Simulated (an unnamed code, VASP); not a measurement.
Two plane-wave programs on ZrS

```xyz
2
Lattice="0.0000 2.6250 2.6250 2.6250 0.0000 2.6250 2.6250 2.6250 0.0000" Properties=species:S:1:pos:R:3 pbc="T T T"
Zr    0.0000    0.0000    0.0000
S     2.6250    2.6250    2.6250
```

Alike in both runs: task relaxation of cell and atoms; functional r2SCAN; k mesh 2 × 2 × 2; occupations gaussian, width 0.1 eV; no spin polarisation.

|  | VASP | unnamed code |
| --- | --- | --- |
| version | VASP 6.6.1 | unnamed code |
| potentials or method | VASP PAW PBE potentials, release 64 (Zr_sv, S), cutoff 600 eV | scalar-relativistic, plane waves, PAW |
| valence electrons in the cell | 18 | 18 |

|  | VASP | unnamed code | unnamed code less VASP |
| --- | --- | --- | --- |
| gap on the k mesh at the Fermi level, each at its own relaxed structure (eV) | none | none | - |
| relaxed volume (Å³/atom) | 17.64 | 17.64 | -0.002 |
| relaxed cell length with the largest relative difference (Å) | 3.682 | 3.682 | -0.0002 |

VASP's potentials were made for PBE, not for r2SCAN. A gap of «none» marks a metal or a gap that the smearing closes.

The k mesh is coarse, so the values compare programs but aren't converged. Noted on VASP's run: too few bands were computed for a metal, which may touch its energy and stress.

Run times:

- unnamed code: 5.6 s of wall time on 1 thread of an Arm Neoverse V1, started by `dft run input.yaml --threads 1 --pin off --max-ram 2560MiB --backend cpu --events-out ev --progress --plain --runs-dir out`.

Each time is that of a single run on a shared host, so it is rough. The unnamed code's time covers its whole relaxation, of 5 steps. The unnamed code was a development build. These times show the scale of the cost.

A second look at the settings:

The output of the VASP run above holds a warning:

```
Your highest band is occupied at some k-points! Unless you are
performing a calculation for an insulator or semiconductor, without
unoccupied bands, you have included TOO FEW BANDS!! Please increase
the parameter NBANDS in file INCAR to ensure that the highest band
is unoccupied at all k-points. It is always recommended to include
a few unoccupied bands to accelerate the convergence of
molecular-dynamics runs (even for insulators or semiconductors),
since the presence of unoccupied bands improves wavefunction
prediction and helps to suppress 'band-crossings'.
```

With 13 bands the highest one wasn't always empty. A run without an empty band can't tell whether further states should be occupied, and if they should, its results are off.

The run was repeated with this line in the INCAR, and nothing else changed:

```
NBANDS = 19
```

The warning no longer appears.

|  | first run | second run |
| --- | --- | --- |
| relaxed volume per atom (Å³) | 17.64 | 17.64 |
| relaxed length of the first cell vector (Å) | 3.682 | 3.682 |

Here the values hardly move, which could only be known by checking.

Both runs used VASP 6.6.1, the later one in a build with local bug fixes.
